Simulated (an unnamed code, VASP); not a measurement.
**W2C in two plane-wave programs**

One calculation is typed for both programs; each brings its own data sets. How far apart do they land? The cell is taken from a series of runs on this material, whose earlier steps may have relaxed, scaled, displaced or heated it; both programs get it as it stands.

Main program and level: unnamed code; plane waves, with VASP 6.6.1 beside it; PBE.

## Step 1: Set-up

The cell holds 3 atoms: 1 C and 2 W. Cell: a = 2.874 Å, b = 2.874 Å, c = 28.600 Å, α = 90.0°, β = 90.0°, γ = 120.0°. Vacuum lies along c.

## Step 2: unnamed code: zone-centre phonons, PBE

The unnamed code runs on its PAW soft_1 files.

Second derivatives magnify differences that forces hide, and they need a tight electronic threshold.

input.yaml

```yaml
crystal:
  lattice:
    - [2.8739283236, 0.0, 0.0]
    - [-1.4369641618, 2.4888949369, 0.0]
    - [0.0, 0.0, 28.6]
  atoms:
    - { symbol: C, position: [0.0, 0.0, 0.3496503497] }
    - { symbol: W, position: [0.3333333333, 0.6666666667, 0.395965656] }
    - { symbol: W, position: [0.6666666667, 0.3333333333, 0.3033350434] }
  periodic: [true, true, false]
kpoints:
  mp_grid: { grid: [18, 18, 1] }
hamiltonian:
  xc: pbe
  pseudopotentials: { kind: paw, paw: { folder: soft_1 } }
scf:
  occupations: { method: methfessel_paxton, width: 0.2 }
output:
  eigenvalues: true
phonons:
  method: dfpt
```

Command:

```console
dft run input.yaml --threads 4 --pin off --max-ram 16384MiB --backend cpu --events-out ev --progress --plain --runs-dir out
```

Numbers of over 12 decimals in the logs are rounded to 6 here.

The program printed:

```text
Warning: crystal.symmetry: narrowed to the stabiliser of the run's FFT grids — unitary ops 12 → 6. A phonons.method: dfpt run fills in the rows of the dynamical matrix that it does not solve by its symmetry operations, which is exact only for operations that map its FFT grids onto themselves: filled in by any other, the frequencies could depend on the order in which like atoms are typed, or, by more than the grids' own error, on where the crystal sits among the grids' points. Excluded: 6 operations. The run can therefore solve more perturbations, solve them on more k-points, or both, and cost more. [rest of the remark cut]
Engine: dft, aarch64-unknown-linux-gnu
Pseudopotentials: kind: paw
Pseudopotential: C, paw, valence charge 4, recommended cutoff 420 eV (normal), soft_1/C.paw
Pseudopotential: W, paw, valence charge 14, recommended cutoff 420 eV (normal), soft_1/W.paw
Functional definition: PBE
  parameter kappa = 0.804
  parameter beta = 0.066725
  exchange = pbe_x(kappa = kappa, mu = beta*pi^2/3)
  correlation = pbe_c(beta = beta)
Crystal: 3 atoms, lattice volume = 204.573 Å³
Basis set: ecut = 420 eV, 3995 PW (Γ), exchange–correlation on 40×40×384 points (8 copies of the dense FFT grid, shifted against one another)
Bands: 20, of which v1, the nominal top of the filled ones, is band 16 counted from 1 (15 counted from 0)
Symmetry: 12 space group operations
k-points: 91 of 324 (irreducible under 2 space group operations, time reversal used)
Non-local potential: C, projectors of the file, l = 0: 2, l = 1: 2, l = 2: 1
Non-local potential: W, projectors of the file, l = 0: 3, l = 1: 2, l = 2: 2, l = 3: 1
PAW form: soft (Blöchl's): semilocal exchange-correlation on the pseudo side does not see the compensation charge
PAW one-centre angular grid: C, 110 points (default); XC on 64 Gauss nodes
PAW one-centre angular grid: W, 590 points (default); XC on 64 Gauss nodes
Initial density: superposition of atomic densities (neutral atoms: chi_scale 0, normalization atom)
Initial wavefunctions: pseudopotential atomic-orbital guess
Functional: x = pbe(κ = 0.804, μ = 0.219515), c = pbe(β = 0.066725)
SCF iter   1: F=—  HF=-21022.484030 eV  |F-HF|=—  |Δ(HF+E_count)|=         —  Δρ=5.41e-2  dr2=1.36e1  ethr=3.10e-3  ⟨swp⟩=11.9  Hψ=33025  notcnv=0
automatic band count: the SCF goes on with 24 bands, as 20 were too few: they end inside the smearing window of the response
preconditioner: auto → LDOS  [metal: Δε(μ)=0.066 eV  Ē_g=9.411 eV  σ=0.200 eV  W_gap=0.27  n_scr=18 (ndim 8)  ℏωp=10.4 eV  f_vac=0.737  D(μ)=1.45/eV (n_scr^D=10)  β→1.0]
SCF iter   2: F=—  HF=-21024.757049 eV  |F-HF|=—  |Δ(HF+E_count)|=    2.27e0  S|Δr|=    0.00e0  Δρ=7.15e-2  dr2=2.68e1  ethr=3.10e-3  ⟨swp⟩=5.5  Hψ=7587  notcnv=0  defer=246
SCF iter   3: F=—  HF=-21019.947966 eV  |F-HF|=—  |Δ(HF+E_count)|=    4.81e0  S|Δr|=    0.00e0  Δρ=1.90e-2  dr2=1.29e0  ethr=3.10e-3  ⟨swp⟩=4.5  Hψ=6643  notcnv=0  defer=187
SCF iter   4: F=—  HF=-21019.719209 eV  |F-HF|=—  |Δ(HF+E_count)|=   2.29e-1  S|Δr|=    0.00e0  Δρ=2.33e-3  dr2=1.06e-2  ethr=3.10e-3  ⟨swp⟩=3.5  Hψ=4780  notcnv=0  defer=240
SCF iter   5: F=—  HF=-21019.722518 eV  |F-HF|=—  |Δ(HF+E_count)|=   3.31e-3  S|Δr|=    0.00e0  Δρ=7.91e-4  dr2=8.01e-4  ethr=3.30e-5  ⟨swp⟩=3.6  Hψ=4742  notcnv=0  defer=240
SCF iter   6: F=—  HF=-21019.722586 eV  |F-HF|=—  |Δ(HF+E_count)|=   6.74e-5  S|Δr|=    0.00e0  Δρ=2.89e-4  dr2=9.65e-5  ethr=2.50e-6  ⟨swp⟩=4.2  Hψ=4675  notcnv=0  defer=240
SCF iter   7: F=—  HF=-21019.722675 eV  |F-HF|=—  |Δ(HF+E_count)|=   8.90e-5  S|Δr|=    0.00e0  Δρ=6.13e-5  dr2=5.23e-6  ethr=3.02e-7  ⟨swp⟩=3.6  Hψ=4393  notcnv=0  defer=240
SCF iter   8: F=—  HF=-21019.722673 eV  |F-HF|=—  |Δ(HF+E_count)|=   1.27e-6  S|Δr|=    0.00e0  Δρ=1.65e-5  dr2=3.71e-7  ethr=1.64e-8  ⟨swp⟩=4.2  Hψ=4974  notcnv=0  defer=240
SCF iter   9: F=—  HF=-21019.722798 eV  |F-HF|=—  |Δ(HF+E_count)|=   1.25e-4  S|Δr|=    0.00e0  Δρ=4.98e-6  dr2=2.32e-8  ethr=1.16e-9  ⟨swp⟩=3.8  Hψ=4092  notcnv=0  defer=240
SCF iter  10: F=—  HF=-21019.722798 eV  |F-HF|=—  |Δ(HF+E_count)|=   4.82e-8  S|Δr|=    0.00e0  Δρ=6.31e-7  dr2=6.29e-10  ethr=7.25e-11  ⟨swp⟩=3.3  Hψ=4338  notcnv=0  defer=240
SCF iter  11: F=—  HF=-21019.722798 eV  |F-HF|=—  |Δ(HF+E_count)|=   2.36e-9  S|Δr|=    0.00e0  Δρ=1.20e-7  dr2=1.98e-11  ethr=1.97e-12  ⟨swp⟩=4.5  Hψ=5130  notcnv=0  defer=240
SCF iter  12: F=-21019.722798 eV  HF=-21019.722798 eV  |F-HF|=7.28e-11  |Δ(HF+E_count)|=  3.78e-10  S|Δr|=    0.00e0  Δρ=2.91e-8  dr2=2.23e-12  ethr=1.00e-12  ⟨swp⟩=25.1  Hψ=21732  notcnv=0
SCF 1 converged in 12 iterations: F = -21019.722798 eV  dr2 = 2.23e-12
  greatest PAW one-centre occupation: 0.999 electrons in one spin orbital (limit 2), on the W atom at site 2 (counted from 0), in its partial waves of l = 0
DFPT response loops at Γ: preconditioner auto → none (partly filled bands, converged f_vac=0.743); β = 0.50; Broyden in place of MSR1
SCF converged after 12 iterations
Stability not checked: this state was not tested for a lower state beside it, because cold or Methfessel-Paxton smearing, or corrected tetrahedra, fill the levels in a way that the test cannot read (fill_not_monotonic; see scf.lower_state_search)
Free energy (F): -21019.722798 eV
Harris-Foulkes:  -21019.722798 eV  (|F-HF|=7.28e-11)
Internal energy: -21019.722581 eV  (E = F + TS)
E sigma→0 (E₀):  -21019.722744 eV
Entropy (-TS):   -0.000217 eV (-0.072 meV/atom)
Fermi energy:    -5.200162 eV
--- Per-component energies (eV) ---
  E_band       = -998.099830
  E_kinetic    = 928.204320
  E_local      = -74111.823579  (includes V_loc(G=0)·N_el)
  E_nonlocal   = -26.914398
  E_hartree    = 36531.028828
  E_xc         = -580.277471
  E_vxc        = -517.827906  (∫ρ·V_xc dr)
  E_paw        = -17255.248967  (= ΣΔE_a)
  E_vpaw       = -331.796393  (= ΣTr[D̂ρ^β])
  E_aug_tail   = 0.000311  (compensation charges beyond the density's cutoff)
  E_ewald      = 33495.308376
  E_smearing   = -0.000217  (= −TS)
  E_closure    = -0.000000  (closes the sum)
  Σ components = -21019.722798   (vs F -21019.722798, Δ=0.00e0)
--- Band table (eV; the first three rows and the last of 91) ---
  k-point 0: bands = [... 12 lower, -8.9393, -6.1986, -6.1356, -5.9886, -5.9886, -3.9259, -3.9259, -3.5795, ... 4 higher]
  k-point 1: bands = [... 12 lower, -8.8540, -6.2992, -6.1574, -6.0558, -5.8841, -4.2691, -4.1057, -3.5264, ... 4 higher]
  k-point 2: bands = [... 12 lower, -8.6692, -6.6351, -6.5152, -5.9003, -5.5757, -4.5149, -4.2930, -3.5088, ... 4 higher]
  k-point 90: bands = [... 12 lower, -7.6524, -6.8451, -6.5689, -5.7834, -4.2717, -3.3481, -2.2269, -1.1216, ... 4 higher]
--- Phonons (Γ-DFPT): 6 representative perturbations + reference, on 91 of 324 k-points (Σ response iterations 32) ---
  ASR residual: 4.505e-5 → 0.000e0 eV/Å²; symmetrization residual: 1.143e-5 eV/Å²
  The last average, over the group as it would stand without the narrowing to the FFT grids, took up to 9.682e-7 eV/Å² of the zone centre's force constants
  ASR residual per site (eV/Å²): 4.50e-5 2.94e-5 2.74e-5
  Γ frequencies (cm⁻¹): 0.00 0.00 0.00 93.60 93.60 157.34 579.33 579.33 713.17
  non-analytic LO–TO correction: not included (Born effective charges unavailable; polar crystals: no LO–TO splitting at Γ)
```

Wall time 73 s (4 threads of Arm Neoverse V2, shared host); peak memory 1.4 GiB.

(Continued in part 2 of 2.)

[Lines on the potential files, build, host, timing and source positions are cut from VASP's logs without a mark.]

[Logs are printed without paths, hosts, clocks, repeated set-up lines and the standing remarks that a program may print on its own settings, such as how far it seeks lower states.]

[Hosts, paths, dates, database ids (printed as entryN), source tags and the programs' standing remarks are cut or masked in the printed files.]

[VASP runs that did not converge can be left out without a line of their own.]
